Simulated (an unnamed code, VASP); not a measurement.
One calculation of Mg3Be, two programs

INCAR

```
  PREC = Accurate
  ENCUT = 600
  EDIFF = 1E-6
  ISMEAR = 0
  SIGMA = 0.1
  LREAL = False
  LASPH = True
  NELM = 60
  ALGO = Fast
  ISIF = 3
  LWAVE = False
  LCHARG = False
  GGA = PE
  IBRION = 2
  NSW = 90
  EDIFFG = -0.04
```

KPOINTS

```
regular mesh
0
Gamma
  4 4 4
```

The input POSCAR:

```
Mg3Be
1.0
    3.9600514883      0.0000000000      0.0000000000
    0.0000000000      3.9600514883      0.0000000000
    0.0000000000      0.0000000000      3.9600514883
Mg Be
3 1
Direct
    0.0000000000      0.5000000000      0.5000000000
    0.5000000000      0.0000000000      0.5000000000
    0.5000000000      0.5000000000      0.0000000000
    0.0000000000      0.0000000000      0.0000000000
```

Input for the unnamed code:

```yaml
crystal:
  lattice:
    - [3.9600514883, 0.0, 0.0]
    - [0.0, 3.9600514883, 0.0]
    - [0.0, 0.0, 3.9600514883]
  atoms:
    - { symbol: Mg, position: [0.0, 0.5, 0.5] }
    - { symbol: Mg, position: [0.5, 0.0, 0.5] }
    - { symbol: Mg, position: [0.5, 0.5, 0.0] }
    - { symbol: Be, position: [0.0, 0.0, 0.0] }
basis:
  ecutwfc: 420
kpoints:
  mp_grid: { grid: [4, 4, 4] }
hamiltonian:
  xc: pbe
scf:
  occupations: { method: gaussian, width: 0.1 }
  lower_state_search: "off"
output:
  forces: true
  stress: true
  eigenvalues: true
relax:
  adjacent_minimum: "off"
  f_tol: 0.04
  max_steps: 70
  cell: { stress_tol: 0.4 }
```

Alike in both runs: task relaxation of cell and atoms; functional PBE; k mesh 4 × 4 × 4; occupations gaussian, width 0.1 eV; no spin polarisation.

|  | VASP | unnamed code |
| --- | --- | --- |
| version | VASP 6.6.1 | unnamed code |
| potentials or method | VASP PAW PBE potentials, release 64 (Mg, Be), cutoff 600 eV | scalar-relativistic, plane waves, PAW |
| valence electrons in the cell | 8 | 32 |

|  | VASP | unnamed code | unnamed code less VASP |
| --- | --- | --- | --- |
| gap on the k mesh at the Fermi level, each at its own relaxed structure (eV) | none | none | - |
| relaxed volume (Å³/atom) | 18.84 | 18.81 | -0.032 |
| relaxed cell length with the largest relative difference (Å) | 4.224 | 4.221 | -0.0024 |

A gap of «none» marks a metal or a gap that the smearing closes. VASP's potentials hold 8 valence electrons a cell and the unnamed code's 32, so a difference there can come from the potentials and not from the codes.

The k mesh is coarse, so the values compare programs but aren't converged. Noted on VASP's run: the volume moved by over 15 %; too few bands were computed for a metal, which may touch its energy and stress.

How long it took:

|  | unnamed code | VASP |
| --- | --- | --- |
| wall time | 2.6 s | not given |
| run on | 1 thread | 1 core |
| processor | Intel Xeon 6975P-C (Granite Rapids) | Intel Xeon 8259CL |
| launch command | `dft run input.yaml --threads 1 --pin off --max-ram 2560MiB --backend cpu --events-out ev --progress --plain --runs-dir out` | `mpirun -np 1 vasp_std > vasp.out` |

Each time is that of a single run on a shared host, so it is rough. The unnamed code's time covers its whole relaxation, of 5 steps. The unnamed code was a development build.

Refining the calculation:

There is a warning in the output of the VASP run above:

```
Your highest band is occupied at some k-points! Unless you are
performing a calculation for an insulator or semiconductor, without
unoccupied bands, you have included TOO FEW BANDS!! Please increase
the parameter NBANDS in file INCAR to ensure that the highest band
is unoccupied at all k-points. It is always recommended to include
a few unoccupied bands to accelerate the convergence of
molecular-dynamics runs (even for insulators or semiconductors),
since the presence of unoccupied bands improves wavefunction
prediction and helps to suppress 'band-crossings'.
```

With 8 bands the highest one wasn't always empty. A run without an empty band can't tell whether further states should be occupied, and if they should, its results are off.

The run was repeated with this line in the INCAR, and nothing else changed:

```
NBANDS = 14
```

The warning no longer appears.

|  | first run | second run |
| --- | --- | --- |
| relaxed volume per atom (Å³) | 18.84 | 18.84 |
| relaxed length of the first cell vector (Å) | 4.224 | 4.224 |

Here the values hardly move, which could only be known by checking.

Both runs used VASP 6.6.1, the later one in a build with local bug fixes.
